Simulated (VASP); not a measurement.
A run of VASP 6.6.1 is set up as follows.

POSCAR

```
Se
1.0
    4.2193493202      0.0000000000      0.0000000000
   -2.1096746601      3.6540636988      0.0000000000
    0.0000000000      0.0000000000      6.9619263783
Se
4
Direct
    0.3333333333      0.6666666667      0.4375000000
    0.6666666667      0.3333333333      0.9375000000
    0.6666666667      0.3333333333      0.5625000000
    0.3333333333      0.6666666667      0.0625000000
```

File INCAR.step1:

```
PREC = Accurate
ENCUT = 600
ISMEAR = 0
SIGMA = 0.1
LREAL = F
LASPH = T
NELM = 100
GGA = PE
ALGO = Normal
EDIFF = 1E-4
LWAVE = T
LCHARG = F
```

The input INCAR.step2:

```
PREC = Accurate
ENCUT = 600
EDIFF = 1E-6
ISMEAR = 0
SIGMA = 0.1
LREAL = F
LASPH = T
NELM = 100
ALGO = Normal
ISIF = 3
LWAVE = F
LCHARG = F
METAGGA = R2SCAN
LMIXTAU = T
IBRION = 2
NSW = 90
EDIFFG = -0.04
ISTART = 1
```

Contents of KPOINTS:

```
Automatic mesh
0
Gamma
  6 6 4
```

Potentials or basis: VASP PAW PBE potentials, release 64 (Se).

Launch:

```bash
$ cat potpaw_PBE.64/Se/POTCAR > POTCAR
$ cp INCAR.step1 INCAR
$ mpirun -np 1 vasp_std > vasp.out
$ cp INCAR.step2 INCAR
$ mpirun -np 1 vasp_std > vasp.out
```

Estimate the space group after relaxing (to 0.05 Å).

P6_3/mmc (No. 194).

Predict the relaxed cell.

a = 4.279 Å, b = 4.279 Å, c = 9.538 Å, α = 90.00°, β = 90.00°, γ = 120.00°.

Predict the relaxed volume.

37.80 Å³/atom.

The path:
| step | energy change (eV) | largest force (eV/Å) | pressure (GPa) | volume (Å³) |
| --- | --- | --- | --- | --- |
| 1 | 0.0000 | 0.8515 | 8.66 | 107.34 |
| 2 | -0.7597 | 1.4802 | -1.69 | 131.41 |
| 3 | -0.7645 | 1.4997 | -2.13 | 133.36 |
| 4 | -1.5484 | 0.8971 | -2.26 | 139.49 |
| 5 | -1.5478 | 0.9391 | 2.15 | 149.63 |
| 6 | -1.7642 | 0.4191 | -0.03 | 145.49 |
| 7 | -1.7777 | 0.1910 | -0.62 | 144.16 |
| 8 | -1.8090 | 0.2430 | 0.55 | 140.58 |
| 9 | -1.8096 | 0.2445 | 0.77 | 140.01 |
| 10 | -1.8263 | 0.0498 | 0.45 | 141.63 |
| 11 | -1.8263 | 0.0586 | 0.44 | 141.68 |
| 12 | -1.8297 | 0.0677 | -0.10 | 143.96 |
| 13 | -1.8297 | 0.0675 | -0.09 | 143.91 |
| 14 | -1.8332 | 0.0084 | -0.01 | 144.88 |
| 15 | -1.8355 | 0.0866 | 0.12 | 146.45 |
| 16 | -1.8384 | 0.0477 | 0.02 | 148.11 |
| 17 | -1.8405 | 0.0302 | -0.15 | 151.11 |
| 18 | -1.8396 | 0.0012 | 0.30 | 151.40 |
| 19 | -1.8409 | 0.0190 | 0.01 | 151.22 |

Caveat: the volume moved by over 15 % at a fixed basis, so the end points are rough; the PAW data sets were made with another functional, which shifts forces and pressure a little.

Cost: the r2SCAN cell relaxation behind this (4 atoms in its input) needed 26 min (wall time) on one MPI rank of AMD EPYC 9R45 (Zen 5). The host was shared with other jobs, which can slow a run.

Refining the calculation:

The output of the VASP run above holds a warning:

```
Your highest band is occupied at some k-points! Unless you are
performing a calculation for an insulator or semiconductor, without
unoccupied bands, you have included TOO FEW BANDS!! Please increase
the parameter NBANDS in file INCAR to ensure that the highest band
is unoccupied at all k-points. It is always recommended to include
a few unoccupied bands to accelerate the convergence of
molecular-dynamics runs (even for insulators or semiconductors),
since the presence of unoccupied bands improves wavefunction
prediction and helps to suppress 'band-crossings'.
```

With 16 bands the highest one wasn't always empty. A run without an empty band can't tell whether further states should be occupied, and if they should, its results are off.

The run was repeated with this line in the INCAR, and nothing else changed:

```
NBANDS = 23
```

The warning no longer appears.

|  | first run | second run |
| --- | --- | --- |
| relaxed volume per atom (Å³) | 37.80 | 37.62 |
| relaxed length of the first cell vector (Å) | 4.279 | 4.282 |
| relaxed length of the third cell vector (Å) | 9.538 | 9.479 |

The relaxed cell differs a little between the runs, which may also reflect where each relaxation stopped.

Both runs used VASP 6.6.1, the later one in a build with local bug fixes that don't change this comparison. The second took 87 min on one core of an Intel Xeon Platinum 8375C, on a shared host.
